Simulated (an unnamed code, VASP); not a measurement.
# Cu2O (Cuprite) in two plane-wave programs, part 3 of 3

Aim: how closely do two programs agree when they are given the same cell, functional and k mesh? The cell is taken from a series of runs on this material, whose earlier steps may have relaxed, scaled, displaced or heated it; both programs get it as it stands.

VASP 6.6.1 and the unnamed code.

So far: Starting point; VASP: zone-centre phonons, LDA.

## Step 3: unnamed code: zone-centre phonons, LDA

Level of this step: the unnamed code beside VASP: Kohn-Sham DFT, plane waves, LDA (unnamed code).

The unnamed code runs on its PAW soft_1 files.

The same cell, functional (in two slightly different forms) and mesh now go to the unnamed code, which takes its cutoff from its data sets.

Input file input.yaml:

```yaml
crystal:
  lattice:
    - [4.0210654313, 0.0, 0.0]
    - [0.0, 4.0210654313, 0.0]
    - [0.0, 0.0, 4.0210654313]
  atoms:
    - { symbol: O, position: [0.0, 0.0, 0.0] }
    - { symbol: O, position: [0.5, 0.5, 0.5] }
    - { symbol: Cu, position: [0.25, 0.25, 0.25] }
    - { symbol: Cu, position: [0.25, 0.75, 0.75] }
    - { symbol: Cu, position: [0.75, 0.75, 0.25] }
    - { symbol: Cu, position: [0.75, 0.25, 0.75] }
kpoints:
  mp_grid: { grid: [8, 8, 8] }
hamiltonian:
  xc: lda
  pseudopotentials: { kind: paw, paw: { folder: soft_1 }, xc_functional: pbe }
scf:
  occupations: { method: fixed }
output:
  eigenvalues: true
phonons:
  method: dfpt
  dielectric: true
  rigid_motions: translations
```

Launch:

```bash
$ dft run input.yaml --threads 8 --pin off --max-ram 16384MiB --backend cpu --events-out ev --progress --plain --runs-dir out
```

Numbers of over 12 decimals in the logs are rounded to 6 here.

Output:

```text
Engine: dft, x86_64-unknown-linux-gnu
Pseudopotentials: kind: paw
Pseudopotential: O, paw, valence charge 6, recommended cutoff 420 eV (normal), soft_1/O.paw
Pseudopotential: Cu, paw, valence charge 19, recommended cutoff 420 eV (normal), soft_1/Cu.paw
Functional definition: SPW92
  exchange = slater_x
  correlation = pw_c
Crystal: 6 atoms, lattice volume = 65.016 Å³
Basis set: ecut = 420 eV, 1309 PW (Γ), exchange–correlation on 60×60×60 points (8 copies of the dense FFT grid, shifted against one another)
Bands: 53, of which v1, the nominal top of the filled ones, is band 44 counted from 1 (43 counted from 0)
Symmetry: 48 space group operations
k-points: 150 of 512 (irreducible under 2 space group operations, time reversal used)
Non-local potential: O, projectors of the file, l = 0: 2, l = 1: 2, l = 2: 1
Non-local potential: Cu, projectors of the file, l = 0: 3, l = 1: 2, l = 2: 3, l = 3: 1
PAW form: soft (Blöchl's): semilocal exchange-correlation on the pseudo side does not see the compensation charge
PAW frozen core: O, regenerated for the run's functional, and the local potential with it (the file was generated under x = pbe(κ = 0.804, μ = 0.219515), c = pbe(β = 0.066725))
PAW frozen core: Cu, regenerated for the run's functional, and the local potential with it (the file was generated under x = pbe(κ = 0.804, μ = 0.219515), c = pbe(β = 0.066725))
PAW one-centre angular grid: O, 110 points (default); XC on 64 Gauss nodes
PAW one-centre angular grid: Cu, 590 points (default); XC on 64 Gauss nodes
Initial density: superposition of atomic densities (chi_scale 0.1, normalization cell, long waves kept (reshape's long-wave potential 0.00 eV rms))
Initial wavefunctions: pseudopotential atomic-orbital guess
Functional: x = slater, c = lda
SCF iter   1: F=—  HF=-27330.662805 eV  |F-HF|=—  |Δ(HF+E_count)|=         —  Δρ=1.06e-1  dr2=3.46e0  ethr=3.10e-3  ⟨swp⟩=4.0  Hψ=21474  notcnv=0  defer=819
preconditioner: auto → Resta (q_TF=auto, 2.869 Å⁻¹)  ε∞=10.8  [insulator: Δε(μ)=0.000 eV  Ē_g=10.982 eV  n_scr=26 (ndim 8)  ℏωp=34.5 eV  f_vac=0.000  ε∞_Penn≈10.8]
SCF iter   2: F=—  HF=-27330.468112 eV  |F-HF|=—  |Δ(HF+E_count)|=   1.95e-1  Δρ=3.23e-2  dr2=2.77e-1  ethr=3.10e-3  ⟨swp⟩=2.0  Hψ=13325  notcnv=0  defer=848
SCF iter   3: F=—  HF=-27330.375321 eV  |F-HF|=—  |Δ(HF+E_count)|=   9.28e-2  Δρ=4.72e-2  dr2=7.65e-1  ethr=3.15e-4  ⟨swp⟩=2.4  Hψ=14631  notcnv=0  defer=910
SCF iter   4: F=—  HF=-27330.237090 eV  |F-HF|=—  |Δ(HF+E_count)|=   1.38e-1  Δρ=4.01e-3  dr2=6.68e-3  ethr=3.15e-4  ⟨swp⟩=2.0  Hψ=12474  notcnv=0  defer=1027
SCF iter   5: F=—  HF=-27330.237947 eV  |F-HF|=—  |Δ(HF+E_count)|=   8.57e-4  Δρ=2.56e-3  dr2=2.82e-3  ethr=7.60e-6  ⟨swp⟩=2.0  Hψ=11726  notcnv=0  defer=1036
SCF iter   6: F=—  HF=-27330.240570 eV  |F-HF|=—  |Δ(HF+E_count)|=   2.62e-3  Δρ=9.02e-4  dr2=5.46e-4  ethr=3.20e-6  ⟨swp⟩=2.0  Hψ=11724  notcnv=0  defer=1035
SCF iter   7: F=—  HF=-27330.240621 eV  |F-HF|=—  |Δ(HF+E_count)|=   5.15e-5  Δρ=3.24e-4  dr2=6.32e-5  ethr=6.21e-7  ⟨swp⟩=2.4  Hψ=11247  notcnv=0  defer=645
SCF iter   8: F=—  HF=-27330.240601 eV  |F-HF|=—  |Δ(HF+E_count)|=   2.03e-5  Δρ=5.88e-5  dr2=1.95e-6  ethr=7.19e-8  ⟨swp⟩=2.7  Hψ=11433  notcnv=0  defer=438
SCF iter   9: F=—  HF=-27330.240601 eV  |F-HF|=—  |Δ(HF+E_count)|=   4.64e-7  Δρ=9.06e-6  dr2=4.63e-8  ethr=2.21e-9  ⟨swp⟩=2.0  Hψ=8495  notcnv=0  defer=438
SCF iter  10: F=—  HF=-27330.240601 eV  |F-HF|=—  |Δ(HF+E_count)|=   4.75e-9  Δρ=2.81e-6  dr2=4.00e-9  ethr=5.26e-11  ⟨swp⟩=1.7  Hψ=8371  notcnv=0  defer=438
SCF iter  11: F=—  HF=-27330.240601 eV  |F-HF|=—  |Δ(HF+E_count)|=  1.13e-10  Δρ=6.42e-7  dr2=1.56e-10  ethr=4.54e-12  ⟨swp⟩=1.4  Hψ=7604  notcnv=0  defer=438
SCF iter  12: F=-27330.240601 eV  HF=-27330.240601 eV  |F-HF|=3.64e-12  |Δ(HF+E_count)|=  2.55e-11  Δρ=1.09e-7  dr2=3.94e-12  ethr=1.00e-12  ⟨swp⟩=10.8  Hψ=39373  notcnv=0
SCF 1 converged in 12 iterations: F = -27330.240601 eV  dr2 = 3.94e-12
  greatest PAW one-centre occupation: 1.000 electrons in one spin orbital (limit 2), on the Cu atom at site 5 (counted from 0), in its partial waves of l = 0
DFPT response loops at Γ: preconditioner auto → Resta (q_TF=auto, 2.869 Å⁻¹)  ε∞=10.5 (no band partly filled); β = 1.00, the filter's whole step (`scf.mixing.beta` (0.50) is not read by the response loops at its default; to damp them type it under 1.00, their step now; it binds the ground state too); Broyden in place of MSR1
── the response to a field inside a basis, on 12×12×12 k-points: an SCF that follows is theirs, and a resumed run solves both again ──
Bands: 45, of which v1, the nominal top of the filled ones, is band 44 counted from 1 (43 counted from 0)
k-points: 56
Initial density: handed on by an earlier stage of this run
Initial wavefunctions: pseudopotential atomic-orbital guess (no wavefunctions were taken with the density)
Eigensolver: Dense (56 Hₖ)
SCF iter   1: F=—  HF=-27330.191782 eV  |F-HF|=—  |Δ(HF+E_count)|=         —  Δρ=3.00e-4  dr2=1.72e-5  ethr=1.00e-1
preconditioner: auto → Resta (q_TF=auto, 2.869 Å⁻¹)  ε∞=24.4  [insulator: Δε(μ)=0.587 eV  Ē_g=7.128 eV  n_scr=26 (ndim 8)  ℏωp=34.5 eV  f_vac=0.004  ε∞_Penn≈24.4]
SCF iter   2: F=—  HF=-27330.191793 eV  |F-HF|=—  |Δ(HF+E_count)|=   1.09e-5  Δρ=6.24e-4  dr2=1.29e-4  ethr=1.95e-8
SCF iter   3: F=—  HF=-27330.191792 eV  |F-HF|=—  |Δ(HF+E_count)|=   1.31e-6  Δρ=1.88e-4  dr2=1.03e-5  ethr=1.95e-8
SCF iter   4: F=—  HF=-27330.191775 eV  |F-HF|=—  |Δ(HF+E_count)|=   1.66e-5  Δρ=4.11e-5  dr2=2.85e-7  ethr=1.16e-8
SCF iter   5: F=—  HF=-27330.191777 eV  |F-HF|=—  |Δ(HF+E_count)|=   2.07e-6  Δρ=2.29e-5  dr2=1.34e-7  ethr=3.24e-10
SCF iter   6: F=-27330.191777 eV  HF=-27330.191777 eV  |F-HF|=1.17e-8  |Δ(HF+E_count)|=   2.54e-7  Δρ=9.56e-6  dr2=3.51e-8  ethr=1.52e-10
SCF 1 converged in 6 iterations: F = -27330.191777 eV  dr2 = 3.51e-8
DFPT response loops at Γ: preconditioner auto → Resta (q_TF=auto, 2.869 Å⁻¹)  ε∞=10.1 (no band partly filled); β = 1.00, the filter's whole step (`scf.mixing.beta` (0.50) is not read by the response loops at its default; to damp them type it under 1.00, their step now; it binds the ground state too); Broyden in place of MSR1
WARN: field response: ε∞ stands inside a basis, on 12×12×12 points; the force constants stand on the 8×8×8 k-mesh, whose period is 7.40 times the interband length at k = (0.0000, 0.0000, 0.0000), direct gap 0.547 eV, under 14: take them and everything formed from them as unconverged, and compare with a denser kpoints.mp_grid
SCF converged after 12 iterations
Free energy (F): -27330.240601 eV
Harris-Foulkes:  -27330.240601 eV  (|F-HF|=3.64e-12)
Internal energy: -27330.240601 eV  (E = F + TS)
E sigma→0 (E₀):  -27330.240601 eV
Fermi energy:    13.524420 eV
--- Per-component energies (eV) ---
  E_band       = -1658.900879
  E_kinetic    = 1395.395266
  E_local      = -20334.080351  (includes V_loc(G=0)·N_el)
  E_nonlocal   = 3699.743970
  E_hartree    = 8595.081743
  E_xc         = -415.564379
  E_vxc        = -537.235191  (∫ρ·V_xc dr)
  E_paw        = -7294.634922  (= ΣΔE_a)
  E_vpaw       = -3072.892259  (= ΣTr[D̂ρ^β])
  E_aug_tail   = 0.003849  (compensation charges beyond the density's cutoff)
  E_ewald      = -12978.178264
  E_core_change = 1.992487  (= ΣΔE_core)
  E_smearing   = -0.000000  (= −TS)
  E_closure    = -0.000000  (closes the sum)
  Σ components = -27330.240601   (vs F -27330.240601, Δ=0.00e0)
--- Band table (eV; the first three rows and the last of 150) ---
  k-point 0: bands = [... 40 lower, 11.5088, 13.5244, 13.5244, 13.5244, 14.0713, 14.0713, 14.5451, 22.4434, ... 5 higher]
  k-point 1: bands = [... 40 lower, 11.4877, 12.5575, 13.4731, 13.4731, 14.4055, 14.6843, 15.1198, 22.0454, ... 5 higher]
  k-point 2: bands = [... 40 lower, 11.5158, 11.6020, 13.3251, 13.3251, 15.0799, 15.2277, 16.1808, 20.7417, ... 5 higher]
  k-point 149: bands = [... 40 lower, 12.3261, 12.7959, 12.7959, 12.7959, 15.6473, 15.6473, 15.6473, 19.0096, ... 5 higher]
--- Phonons (Γ-DFPT): 2 representative perturbations + reference, on 150 of 512 k-points (Σ response iterations 8) ---
  k mesh reduced under 2 symmetry operations, with k and −k counted as one. Each operation leaves every solved perturbation unchanged. A smaller set is not considered because the run solves the response to a homogeneous field
  ASR residual: 5.756e-5 → 0.000e0 eV/Å²; symmetrization residual: 1.251e-6 eV/Å²
  ASR residual per site (eV/Å²): 1.05e-5 1.05e-5 5.76e-5 5.76e-5 5.76e-5 5.76e-5
  Γ frequencies (cm⁻¹): 0.00 0.00 0.00 42.43 42.43 42.43 95.59 95.59 127.07 127.07 127.07 449.41 660.74 660.74 660.74 809.45 809.45 809.45
  ε∞ (high-frequency dielectric tensor):
       12.468621    -0.000000     0.000000
       -0.000000    12.468621     0.000000
        0.000000     0.000000    12.468621
  ε⁰ (static dielectric tensor: ions relaxed, cell fixed):
       14.482649     0.000000    -0.000000
        0.000000    14.482649     0.000000
       -0.000000     0.000000    14.482649
  ε⁰ − ε∞ (ionic part):
        2.014029     0.000000    -0.000000
        0.000000     2.014029     0.000000
       -0.000000     0.000000     2.014029
  softest optical mode at Γ: 42.43 cm⁻¹; the repairs (sum rule, projections) moved no ω² at Γ by more than (0.82 cm⁻¹)²
  Born effective charges Z* (e; rows j = field, columns β = displacement):
    site 0:
        -1.82212    0.00000    0.00000
        -0.00000   -1.82212   -0.00000
        -0.00000    0.00000   -1.82212
    site 1:
        -1.82212    0.00000    0.00000
        -0.00000   -1.82212   -0.00000
        -0.00000    0.00000   -1.82212
    site 2:
         0.91106    0.31469    0.31469
         0.31469    0.91106    0.31469
         0.31469    0.31469    0.91106
    site 3:
         0.91106   -0.31469   -0.31469
        -0.31469    0.91106    0.31469
        -0.31469    0.31469    0.91106
    site 4:
         0.91106    0.31469   -0.31469
         0.31469    0.91106   -0.31469
        -0.31469   -0.31469    0.91106
    site 5:
[...]
Z* charge neutrality: 3.407e-4 e pre-enforcement
  solved inside a basis spanned on kpoints, on 12×12×12 k-points transformed towards the longest dipole: ε∞ is read to err by 5.6e-2, Z* by 2.0e-2 e (field_mesh: kpoints solves on kpoints); Z* is corrected for what the basis lacks
  optical modes at Γ without the LO–TO term, one row a degenerate level:
      ω (cm⁻¹)  modes    IR ((D/Å)²/amu)
[...]
optical modes at Γ + LO–TO along q̂ = [1.0000, 0.0000, 0.0000]:
      ω (cm⁻¹)  modes    IR ((D/Å)²/amu)
[...]
optical modes at Γ + LO–TO along q̂ = [0.0000, 1.0000, 0.0000]:
      ω (cm⁻¹)  modes    IR ((D/Å)²/amu)
[...]
optical modes at Γ + LO–TO along q̂ = [0.0000, 0.0000, 1.0000]:
      ω (cm⁻¹)  modes    IR ((D/Å)²/amu)
         42.43      3             0.0000
         95.59      2             0.0000
        127.07      2             1.4735
        134.19      1             0.6776
        449.41      1             0.0000
        660.74      3             0.0000
        809.45      2            20.6632
        826.11      1            10.3907
```

Elapsed: 55 s, on 8 threads of AMD EPYC 7B13 (Zen 3), shared host; peak memory 2.3 GiB.

## Step 4: Side by side

Known differences besides the potentials themselves: the two LDA forms differ slightly; fixed occupations in the unnamed code, narrow Gaussian smearing in VASP; VASP's response is taken on the typed mesh, the unnamed code refines its own for the field response alone; the data sets hold 88 valence electrons in the unnamed code (on its PAW soft_1 files) and 56 in VASP; the cutoff is 420 eV in the unnamed code and 600 eV in VASP; VASP's log shows a relativistic correction to its local exchange, the unnamed code's none. Total energies have different zeros and are not compared.

Both answers:

```
                                     quantity  unnamed  VASP  difference
                                        ε∞ xx   12.47  17.12    -27.18 %
                                        ε∞ yy   12.47  17.12    -27.18 %
                                        ε∞ zz   12.47  17.12    -27.18 %
 Born charge of O1 (mean of the diagonal) (e)   -1.82  -2.10       +0.28
Born charge of Cu3 (mean of the diagonal) (e)    0.91   1.05       -0.14
                   optical mode 1 to 3 (cm⁻¹)    42.4   35.2        +7.2
                   optical mode 4 to 5 (cm⁻¹)    95.6   92.6     +3.18 %
                   optical mode 6 to 8 (cm⁻¹)   127.1  119.7     +6.12 %
                        optical mode 9 (cm⁻¹)   449.4  462.6     -2.86 %
                 optical mode 10 to 12 (cm⁻¹)   660.7  675.3     -2.16 %
                 optical mode 13 to 15 (cm⁻¹)   809.5  830.2     -2.50 %
```

Modes are paired by rising frequency, not by their patterns, so a pair may set unlike modes beside each other; they are those without the splitting of longitudinal modes.

## Step 5: Results

```json
{
 "difference in ε∞ xx (zone-centre phonons, LDA)": "-27 %",
 "r.m.s. difference of the optical zone-centre modes, each program's sorted by frequency (zone-centre phonons, LDA)": "13 cm⁻¹"
}
```

The difference in ε∞ xx is -27 % (zone-centre phonons, LDA), beyond the 5 % picked in this series as the mark of a large difference. The data sets hold unlike numbers of valence electrons (88 in the unnamed code and 56 in VASP), so part of the differences may come from the potentials. By the marks of this series, far apart in the zone-centre phonons, LDA pair: the difference in ε∞ xx, -27 % and the r.m.s. difference of the optical zone-centre modes, each program's sorted by frequency, 13 cm⁻¹. What causes the difference of the zone-centre phonons, LDA pair stays open here. Such differences can come from data sets, numerical settings and the points named under the comparisons, not from the functional's error against experiment.

## A fault in the set-up: too coarse a k mesh for the dielectric tensor

The run discussed here is from an earlier part, so its input isn't shown above.

The dielectric tensor of VASP's phonon run of Cu2O at LDA comes from a 8×8×8 mesh. It converges far more slowly with the k mesh than the energy does, because the transitions with the least energy weigh most and often lie in a small part of the zone. VASP doesn't warn of that, so only denser meshes can show it.

The rerun has a denser mesh (without the modes, to save time). Changes to INCAR:

```diff
-IBRION = 8
-KPAR = 2
```

KPOINTS:

```
Automatic mesh
0
Gamma
32 32 32
0 0 0
```

VASP rounds the bands to 40 for these ranks. Before and after:

| run | k mesh | ε∞ xx | Born charge xx of the first O (e) | Born charge xx of the first Cu (e) |
| --- | --- | --- | --- | --- |
| first run | 8×8×8 | 17.123 | -2.098 | 1.049 |
| the same again | 8×8×8 | 17.124 | -2.098 | 1.049 |
| test | 12×12×12 | 13.753 | -1.909 | 0.955 |
| test | 16×16×16 | 12.767 | -1.860 | 0.930 |
| test | 24×24×24 | 12.227 | -1.837 | 0.918 |
| rerun | 32×32×32 | 12.120 | -1.833 | 0.917 |

The last two rows agree within 0.108 in ε∞ and 0.004 e, so these results are converged in this setting to about that. The first run was on 2 MPI ranks of Intel Xeon Platinum 8488C (Sapphire Rapids), shared host. The new runs used another build of VASP 6.6.1, and the rerun was on 8 MPI ranks of AMD EPYC (Zen 3) in a virtual machine, shared host.

ε∞ xx goes from 17.123 to 12.120 (-29.2 %), the Born charge xx of the first O goes from -2.098 to -1.833 e (-12.6 %) and the Born charge xx of the first Cu goes from 1.049 to 0.917 e (-12.6 %). The new values replace the first ones. The other numbers above are still those of the first settings.

Beside the unnamed code, whose run is unchanged and keeps its own mesh (differences are the unnamed code less VASP):

| quantity | unnamed code | VASP, first | VASP, rerun | difference, first | difference, rerun |
| --- | --- | --- | --- | --- | --- |
| ε∞ xx | 12.469 | 17.123 | 12.120 | -4.655 | +0.349 |
| mean Born charge of the first O (e) | -1.822 | -2.098 | -1.833 | +0.276 | +0.011 |
| mean Born charge of the first Cu (e) | 0.911 | 1.049 | 0.917 | -0.138 | -0.006 |

The rerun lies closer to the unnamed code in every row, so VASP's set-up was at least part of the first difference there.

[Lines on the potential files, build, host, timing and source positions are cut from VASP's logs without a mark.]

[Logs are printed without paths, hosts, clocks, repeated set-up lines and the standing remarks that a program may print on its own settings, such as how far it seeks lower states.]

[Hosts, paths, dates, database ids (printed as entryN), source tags and the programs' standing remarks are cut or masked in the printed files.]

[VASP runs that did not converge can be left out without a line of their own.]
